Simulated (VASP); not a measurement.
# SrTiO3 (Pm-3m) in VASP: G0W0 quasiparticle levels with PBE

Aim: the G0W0 quasiparticle levels of SrTiO3 with PBE.

All numbers are computed with VASP 6.6.1; they aren't measurements. Logs are shortened: lines on timing, memory, paths and dates and some standing lists are left out, and cuts for length are marked.

**1. The cell of the first run**

The structure is cubic, space group Pm-3m (No. 221). Conventional cell: a = 3.905 Å, b = 3.905 Å, c = 3.905 Å, α = 90.00°, β = 90.00°, γ = 90.00°. Sr (site symmetry m-3m) has 12 O at 2.76 Å and 8 Ti at 3.38 Å within 3.6 Å. Ti (site symmetry m-3m) has 6 O at 1.95 Å within 2.6 Å. Within 2.6 Å of O (site symmetry 4/mmm) lie 2 Ti at 1.95 Å.

**2. G0W0 quasiparticle levels, PBE**

The input, POSCAR:

```
SrTiO3
1.0
    3.9050000000      0.0000000000      0.0000000000
    0.0000000000      3.9050000000      0.0000000000
    0.0000000000      0.0000000000      3.9050000000
Sr Ti O
1 1 3
Direct
    0.0000000000      0.0000000000      0.0000000000
    0.5000000000      0.5000000000      0.5000000000
    0.5000000000      0.5000000000      0.0000000000
    0.5000000000      0.0000000000      0.5000000000
    0.0000000000      0.5000000000      0.5000000000
```

The input, INCAR.step1:

```
SYSTEM = SrTiO3
PREC = Accurate
ENCUT = 500
EDIFF = 1E-8
ISMEAR = 0
SIGMA = 0.01
LREAL = .FALSE.
LASPH = .TRUE.
NELM = 80
ALGO = Normal
LWAVE = .TRUE.
LCHARG = .FALSE.
GGA = PE
```

The input, INCAR.step2:

```
SYSTEM = SrTiO3
PREC = Accurate
ENCUT = 500
EDIFF = 1E-8
ISMEAR = 0
SIGMA = 0.01
LREAL = .FALSE.
LASPH = .TRUE.
NELM = 1
ALGO = Exact
LWAVE = .TRUE.
LCHARG = .FALSE.
GGA = PE
NBANDS = 1164
LOPTICS = .TRUE.
ISTART = 1
```

The input, INCAR.step3:

```
SYSTEM = SrTiO3
PREC = Accurate
ENCUT = 500
EDIFF = 1E-8
ISMEAR = 0
SIGMA = 0.01
LREAL = .FALSE.
LASPH = .TRUE.
ALGO = EVGW0
LWAVE = .FALSE.
LCHARG = .FALSE.
GGA = PE
NELMGW = 1
NBANDS = 1164
ENCUTGW = 200
NOMEGA = 48
PRECFOCK = Fast
ISTART = 1
NBANDSGW = 28
```

The input, KPOINTS:

```
regular mesh
0
G
  2 2 2
  0 0 0
```

Potentials or basis: VASP PAW PBE potentials, release 64 (Sr_sv_GW, Ti_sv_GW, O_GW).

On the command line:

```console
$ cat potpaw_PBE.64/Sr_sv_GW/POTCAR potpaw_PBE.64/Ti_sv_GW/POTCAR potpaw_PBE.64/O_GW/POTCAR > POTCAR
$ cp INCAR.step1 INCAR
$ mpirun -np 1 vasp_std > vasp.out
$ cp INCAR.step2 INCAR
$ mpirun -np 1 vasp_std > vasp.out
$ cp INCAR.step3 INCAR
$ mpirun -np 1 vasp_std > vasp.out
```

OUTCAR:

```text
SYSTEM = SrTiO3
   PREC = Accurate
   ENCUT = 500
   EDIFF = 1E-8
   ISMEAR = 0
   LREAL = .FALSE.
   LASPH = .TRUE.
   GGA = PE
   NELMGW = 1
   ENCUTGW = 200
   PRECFOCK = Fast
   ISTART = 1

 ion  position               nearest neighbor table
   1  0.000  0.000  0.000-   3 2.76   4 2.76   5 2.76   4 2.76   5 2.76   3 2.76   5 2.76   5 2.76
                             3 2.76   4 2.76   4 2.76   3 2.76
   2  0.500  0.500  0.500-   3 1.95   4 1.95   5 1.95   3 1.95   4 1.95   5 1.95
   3  0.500  0.500  0.000-   2 1.95   2 1.95   1 2.76   1 2.76   1 2.76   1 2.76
   4  0.500  0.000  0.500-   2 1.95   2 1.95   1 2.76   1 2.76   1 2.76   1 2.76
   5  0.000  0.500  0.500-   2 1.95   2 1.95   1 2.76   1 2.76   1 2.76   1 2.76

  LATTYP: Found a simple cubic cell.
 ALAT       =     3.9050000000

  Lattice vectors:

 A1 = (   3.9050000000,   0.0000000000,   0.0000000000)
 A2 = (   0.0000000000,   3.9050000000,   0.0000000000)
 A3 = (   0.0000000000,   0.0000000000,   3.9050000000)

Analysis of symmetry for initial positions (statically):
=====================================================================
 Subroutine PRICEL returns:
 Original cell was already a primitive cell.

 Routine SETGRP: Setting up the symmetry group for a
 simple cubic supercell.

 Subroutine GETGRP returns: Found 48 space group operations
 (whereof 48 operations were pure point group operations)
 out of a pool of 48 trial point group operations.

The static configuration has the point symmetry O_h .

Analysis of symmetry for dynamics (positions and initial velocities):
=====================================================================
 Subroutine PRICEL returns:
 Original cell was already a primitive cell.

 Routine SETGRP: Setting up the symmetry group for a
 simple cubic supercell.

 Subroutine GETGRP returns: Found 48 space group operations
 (whereof 48 operations were pure point group operations)
 out of a pool of 48 trial point group operations.

The dynamic configuration has the point symmetry O_h .

 Subroutine INISYM returns: Found 48 space group operations
 (whereof 48 operations are pure point group operations),
 and found     1 'primitive' translations

----------------------------------------------------------------------------------------

                                     Primitive cell

  volume of cell :      59.5474

  direct lattice vectors                    reciprocal lattice vectors
     3.905000000  0.000000000  0.000000000     0.256081946  0.000000000  0.000000000
     0.000000000  3.905000000  0.000000000     0.000000000  0.256081946  0.000000000
[... 45 lines left out ...]

 Following reciprocal coordinates:
            Coordinates               Weight
  0.000000  0.000000  0.000000      1.000000
  0.500000  0.000000  0.000000      3.000000
  0.500000  0.500000  0.000000      3.000000
  0.500000  0.500000  0.500000      1.000000
   k-points           NKPTS =      4   k-points in BZ     NKDIM =      8   number of bands    NBANDS=   1164
   number of dos      NEDOS =    301   number of ions     NIONS =      5
   total plane-waves  NPLWV =  21952
   dimension x,y,z NGX =    28 NGY =   28 NGZ =   28
   dimension x,y,z NGXF=    56 NGYF=   56 NGZF=   56
   ions per type =               1   1   3
   NGX,Y,Z   is equivalent  to a cutoff of  11.92, 11.92, 11.92 a.u.
   NGXF,Y,Z  is equivalent  to a cutoff of  23.84, 23.84, 23.84 a.u.
 SYSTEM =  SrTiO3
   PREC   = accura    normal or accurate (medium, high low for compatibility)
   ISTART =      1    job   : 0-new  1-cont  2-samecut
   ICHARG =      0    charge: 1-file 2-atom 10-const
   ISPIN  =      1    spin polarized calculation?
   LNONCOLLINEAR =      F non collinear calculations
   LSORBIT =      F    spin-orbit coupling
   LASPH  =      T    aspherical Exc in radial PAW
   ENCUT  =  500.0 eV  36.75 Ry    6.06 a.u.   7.12  7.12  7.12*2*pi/ulx,y,z
   NELM   =     60;   NELMIN=  2; NELMDL=  0     # of ELM steps
   EDIFF  = 0.1E-07   stopping-criterion for ELM
   LREAL  =      F    real-space projection
   EDIFFG = 0.1E-06   stopping-criterion for IOM
   NSW    =      0    number of steps for IOM
   IBRION =     -1    ionic relax: 0-MD 1-quasi-New 2-CG
   NFREE  =      0    steps in history (QN), initial steepest desc. (CG)
   ISIF   =      0    stress and relaxation
   ISYM   =      3    0-nonsym 1-usesym 2-fastsym
   POTIM  = 0.5000    time-step for ionic-motion
   TEBEG  =    0.0;   TEEND  =   0.0 temperature during run
   PSTRESS=    0.0 pullay stress
   NELECT =      40.0000    total number of electrons
   NUPDOWN=      -1.0000    fix difference up-down
   EMIN   =  10.00;   EMAX   =-10.00  energy-range for DOS
   EFERMI =   0.00;   METHOD = LEGACY
   ISMEAR =     0;   SIGMA  =   0.01  broadening in eV -4-tet -1-fermi 0-gaus
   EFERMI_NEDOS =   21; number of points for ismear=-14 and -15
   IALGO  =     38    algorithm
   IMIX   =      4    mixing-type and parameters
     AMIX     =   0.40;   BMIX     =  1.00
     AMIX_MAG =   1.60;   BMIX_MAG =  1.00
  volume/ion in A,a.u.               =      11.91        80.37
  Fermi-wavevector in a.u.,A,eV,Ry     =   1.433751  2.709397 27.968714  2.055642
  Thomas-Fermi vector in A             =   2.553235
   LORBIT       =      0    0 simple, 1 ext, 2 COOP (PROOUT), +10 PAW based schemes
   GGA     = PE    functional components
   LHFCALC =     T    Hartree Fock is set to
   PRECFOCK=fast      Normal, Fast or Accurate (Low or Medium for compatibility)
   ENCUT4O =  -1.0   cutoff for four orbital integrals eV
   NKREDX  =     1    reduce k-point grid by
   NKREDY  =     1    reduce k-point grid by
   NKREDZ  =     1    reduce k-point grid by
   AEXX    =    1.0000 exact exchange contribution
   HFSCREEN=    0.0000 screening length (either q_TF or 0.3 A-1)
   HFSCREENC=   0.0000 screening length for correlation (either q_TF or 0.3 A-1)
   ENCUTFOCK=  -1.0 apply spherical cutoff to Coloumb kernel
   IVDW    =     0    specifies the selected vdW correction
   LEPSILON=     F    determine dielectric tensor
   LRPA    =     F    only Hartree local field effects (RPA)
   LRPAFORCE           =     F    calculate RPA forces
   ENCUTGW             = 200.0    cutoff for response function in eV
   ENCUTGWSOFT         = 160.0    soft cutoff for Coulomb kernel in GW response function in eV
   ENCUTLF             =  -1.0    cutoff for local field effects
   NELMGW              =     1    number of iterations in solving QP/BSE equation
   NELMHF              =     1    number of iterations in the inner HF iteration
   NKREDLFX            =     1    NKREDLFY  =   1   NKREDLFZ  =   1
 non-spin polarized calculation
 Gauss-broadening in eV      SIGMA  =   0.01
  energy-cutoff  :      500.00
  volume of cell :       59.55
 maximum number of plane-waves:      1516
  NGX = 16; NGY = 16; NGZ = 16
   NGX = 15   NGY = 15   NGZ = 15
 maximum number of plane-waves:       402

 QP shifts <psi_nk| G(iteration)W_0 |psi_nk>: iteration 1
 for sc-GW calculations column KS-energies equals QP-energies in previous step
 and V_xc(KS)=  KS-energies - (<T + V_ion + V_H > + <T+V_H+V_ion>^1  + <V_x>^1)

 k-point   1 :       0.0000    0.0000    0.0000
  band No.  KS-energies  QP-energies   sigma(KS)   V_xc(KS)     V^pw_x(r,r')   Z            occupation Imag(sigma)

      1     -51.7929     -52.6737     -26.4752     -24.9577     -41.6904       0.5804       2.0000       1.9906
      2     -28.0258     -28.9715     -25.5942     -24.1158     -34.6619       0.6397       2.0000       1.1192
      3     -28.0258     -28.9715     -25.5942     -24.1158     -34.6619       0.6397       2.0000       1.1192
      4     -28.0258     -28.9715     -25.5942     -24.1158     -34.6619       0.6397       2.0000       1.1192
      5     -27.6772     -29.4169     -20.0969     -17.4464     -28.9783       0.6564       2.0000       1.3562
      6     -12.3173     -13.7165     -21.1793     -19.0472     -30.6682       0.6563       2.0000       1.6090
[... 116 lines left out ...]
     27      13.2133      14.3550     -22.0416     -23.7235     -14.3809       0.6788       0.0000      -0.7919
     28      13.2133      14.3550     -22.0416     -23.7235     -14.3809       0.6788       0.0000      -0.7919
```

OUTCAR.step1:

```text
SYSTEM = SrTiO3
   PREC = Accurate
   ENCUT = 500
   EDIFF = 1E-8
   ISMEAR = 0
   LREAL = .FALSE.
[... 318 lines left out ...]
      1.95250      1.95250      0.00000         0.000000      0.000000      0.000000
      1.95250      0.00000      1.95250         0.000000      0.000000      0.000000
      0.00000      1.95250      1.95250         0.000000      0.000000      0.000000
 -----------------------------------------------------------------------------------
    total drift:                                0.000000      0.000000      0.000000

  FREE ENERGIE OF THE ION-ELECTRON SYSTEM (eV)
  ---------------------------------------------------
  free  energy   TOTEN  =       -46.3935434022 eV

  energy  without entropy=      -46.3935434022  energy(sigma->0) =      -46.39354340
```

It took 5.1 min on 1 thread of Intel Xeon 6975P-C (Granite Rapids), shared host; peak memory 0.63 GiB.

Results:

```yaml
Quasiparticle_gap: 2.98 eV
Least_direct_quasiparticle_gap: 3.43 eV
Band_gap_of_the_starting_levels_on_the_mesh: 1.49 eV
Least_direct_gap_of_the_starting_levels_on_the_mesh: 1.85 eV
```

Caveat: the k points lie up to 0.80 Å⁻¹ apart; screening cutoff and mesh are small and nothing is extrapolated, so the quasiparticle values aren't converged.

A closer look at the VASP input:

There is a warning in the output of the VASP run above:

```
Automatic setting of frequency mesh for GW failed. Frequency mesh
properly not suitable for determining QP energies. Consider
increasing number of kpoints.
```

The frequency grid, with NOMEGA = 48 and OMEGAMAX left to VASP, is too coarse for a Kohn–Sham gap of 1.49 eV. The warning speaks of k-points, but it appears when OMEGAMAX/NOMEGA is more than about half the Kohn–Sham gap, and a denser frequency grid ends it on the same k mesh.

The run was repeated with these lines in the INCAR, and nothing else changed:

```
NOMEGA = 96
OMEGAMAX = 30
```

The warning no longer appears. A third run, with NOMEGA = 192, tests whether that is enough.

|  | first run | second run | third run |
| --- | --- | --- | --- |
| quasiparticle gap (eV) | 2.98 | 2.75 | 2.65 |
| least direct quasiparticle gap (eV) | 3.43 | 3.19 | 3.09 |

The gap is not yet settled: the two finer grids differ by 0.10 eV. VASP's default broadening (CSHIFT) shrinks with the grid's spacing, so finer grids also sharpen the poles, and the three values, 2.65 to 2.98 eV, show the uncertainty from this source. The k mesh, the bands and the response cutoff are unchanged, so this says nothing about their convergence.

All runs used VASP 6.6.1, the later ones in a build with local bug fixes that don't change this comparison. The second took 11 min on one core of an Intel Xeon Platinum 8375C, on a shared host.
